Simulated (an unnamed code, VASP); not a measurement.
What PBE and G₀W₀@PBE cost for AgBr

The system is a crystal of composition AgBr. A run at the G₀W₀@PBE level (2 atoms, 3×3×3 k mesh) needed 15 min in VASP, with 1 MPI rank on an Intel Xeon Platinum 8259CL (Cascade Lake).

Cell: 2 atoms, space group Pm-3m, edges of 3.604 Å, angles of 90°, 23.41 Å³ per atom. Single points, run with VASP 6.6.1. Settings: no spin polarisation.

Method       Basis                       k mesh         Gap (eV)  Pressure (GPa)  Wall time  Hardware                                                 Notes
PBE          PAW (Ag_GW, Br_GW), 450 eV  3×3×3          0.33      0.4             17 s       1 MPI rank, Intel Xeon Platinum 8259CL (Cascade Lake)    also fields on a grid
PBEsol       PAW (Ag, Br), 520 eV        3×3×3 shifted  2.16      −4.7            5.3 s      1 MPI rank, Intel Xeon Platinum 8259CL (Cascade Lake)
r²SCAN       PAW (Ag, Br), 550 eV        2×2×2          0.41      5.8             16 s       1 MPI rank, Intel Xeon Platinum 8488C (Sapphire Rapids)  also fields on a grid
HSE06        PAW (Ag, Br), 400 eV        4×4×4          1.31      −0.5            2.7 min    1 MPI rank, Intel Xeon Platinum 8488C (Sapphire Rapids)
PBE0         PAW (Ag, Br), 520 eV        3×3×3 shifted  4.40      −1.7            1.9 min    1 MPI rank, Intel Xeon Platinum 8259CL (Cascade Lake)
PBE0         PAW (Ag, Br), 400 eV        4×4×4          2.02      −0.8            2.5 min    1 MPI rank, Intel Xeon Platinum 8488C (Sapphire Rapids)
G₀W₀@PBE     PAW (Ag_GW, Br_GW), 450 eV  3×3×3          1.08      –               15 min     1 MPI rank, Intel Xeon Platinum 8259CL (Cascade Lake)    115 bands; screening to 100 eV; low-scaling algorithm; PRECFOCK = Fast
G₀W₀@r²SCAN  PAW (Ag_GW, Br_GW), 500 eV  5×5×5          1.56      –               9.6 min    1 MPI rank, Intel Xeon Platinum 8488C (Sapphire Rapids)  298 bands; screening to 150 eV; PRECFOCK = Fast
evGW@PBE     PAW (Ag_GW, Br_GW), 450 eV  5×5×5          1.68      –               8.7 min    1 MPI rank, Intel Xeon 6975P-C (Granite Rapids)          123 bands; screening to 150 eV; 4 iterations; PRECFOCK = Fast

On like hardware and at like settings, PBE0 (3×3×3 shifted mesh) took about 22 times as long as PBEsol. No ratio to PBEsol is drawn for the other higher levels, since the runs differ in hardware or settings. The gap is 2.24 eV wider with PBE0 (3×3×3 shifted mesh) than with PBEsol. The 1.08 eV of G₀W₀@PBE is a quasiparticle gap; its starting point has 0.33 eV. The times of r²SCAN, HSE06, PBE0 (3×3×3 shifted mesh) and PBE0 (4×4×4 mesh) include a first step with PBE, which took 3.4 s, 2.8 s, 4.5 s and 2.8 s. Of the 8.7 min for evGW@PBE, the GW step itself took 8.3 min. A busy host probably lengthened the runs of HSE06 and evGW@PBE.

Another cell: 2 atoms, space group Pm-3m, edges of 3.651 Å, angles of 90°, 24.34 Å³ per atom. Single point, run with VASP 6.6.1. Settings: plane waves to 400 eV with PAW (Ag_GW, Br_GW); a 4×4×4 k mesh; no spin polarisation. RPA@PBE (response to 250 eV, extrapolated; PRECFOCK = Fast) took 52 min with 1 MPI rank on an Intel Xeon Platinum 8488C (Sapphire Rapids). Result: correlation energy −12.269 eV/atom.

Of the 52 min for RPA@PBE, the RPA step itself took 50 min.

Starting cell: 2 atoms, space group Pm-3m, edges of 3.596 Å, angles of 90°, 23.25 Å³ per atom. Relaxations of cell and atoms, computed with the unnamed code. Settings: a 6×6×6 k mesh; no spin polarisation. Each one ran with 2 threads of an Intel Xeon at 2.5 GHz (Skylake/Cascade Lake).

Method  Basis        Relaxed volume (Å³/atom)  Gap (eV)
PBEsol  PAW, 420 eV  21.31                     none
r²SCAN  PAW, 500 eV  22.67                     0.74

Starting cell: 2 atoms, space group Pm-3m, edges of 3.566 Å, angles of 90°, 22.67 Å³ per atom. Relaxation of cell and atoms, run with the unnamed code. Further output: fields on a grid. Settings: plane waves to 420 eV with PAW; a 4×4×4 k mesh; no spin polarisation. HSE06 result: relaxed volume 23.28 Å³/atom, gap 1.32 eV.

Each step of the G₀W₀@PBE run was launched with:
    mpirun -np 1 vasp_std > vasp.out

Each time is the wall time of a single run on a shared host, where other jobs can slow it. Gaps are read on the k mesh, which can miss the band edges. The 2×2×2 mesh is coarse, and a denser one would cost more. The results hold for the settings shown, and need not be converged.

Checking the settings:

There is a warning in the output of one of the VASP runs behind these results (AgBr, GW on PBE, 5×5×5 mesh):

```
Automatic setting of frequency mesh for GW failed. Frequency mesh
properly not suitable for determining QP energies. Consider
increasing number of kpoints.
```

The frequency grid, with NOMEGA = 64 and OMEGAMAX left to VASP, is too coarse for a Kohn–Sham gap of 0.18 eV. The warning speaks of k-points, but it appears when OMEGAMAX/NOMEGA is more than about half the Kohn–Sham gap, and a denser frequency grid ends it on the same k mesh.

So the calculation was run again with these lines in the INCAR, all else as before:

```
NOMEGA = 352
OMEGAMAX = 30
```

The warning no longer appears. A third run, with NOMEGA = 528, tests whether that is enough.

|  | first run | second run | third run |
| --- | --- | --- | --- |
| quasiparticle gap (eV) | 1.68 | 1.70 | 1.69 |
| least direct quasiparticle gap (eV) | 2.76 | 2.79 | 2.79 |

Here the coarse grid did little harm: the three values of the gap lie within 0.02 eV, and those of the direct gap within 0.03 eV. That could only be known by checking. The k mesh, the bands and the response cutoff are unchanged, so this says nothing about their convergence.

All runs used VASP 6.6.1, the later ones in a build with local bug fixes that don't change this comparison. The second took 17 min on one core of an Intel Xeon 6975P-C, on a shared host.

The unnamed-code runs were started with:

```sh
dft run input.yaml --threads 2 --pin off --max-ram 2211MiB --backend cpu --events-out ev --progress --plain --runs-dir out
```
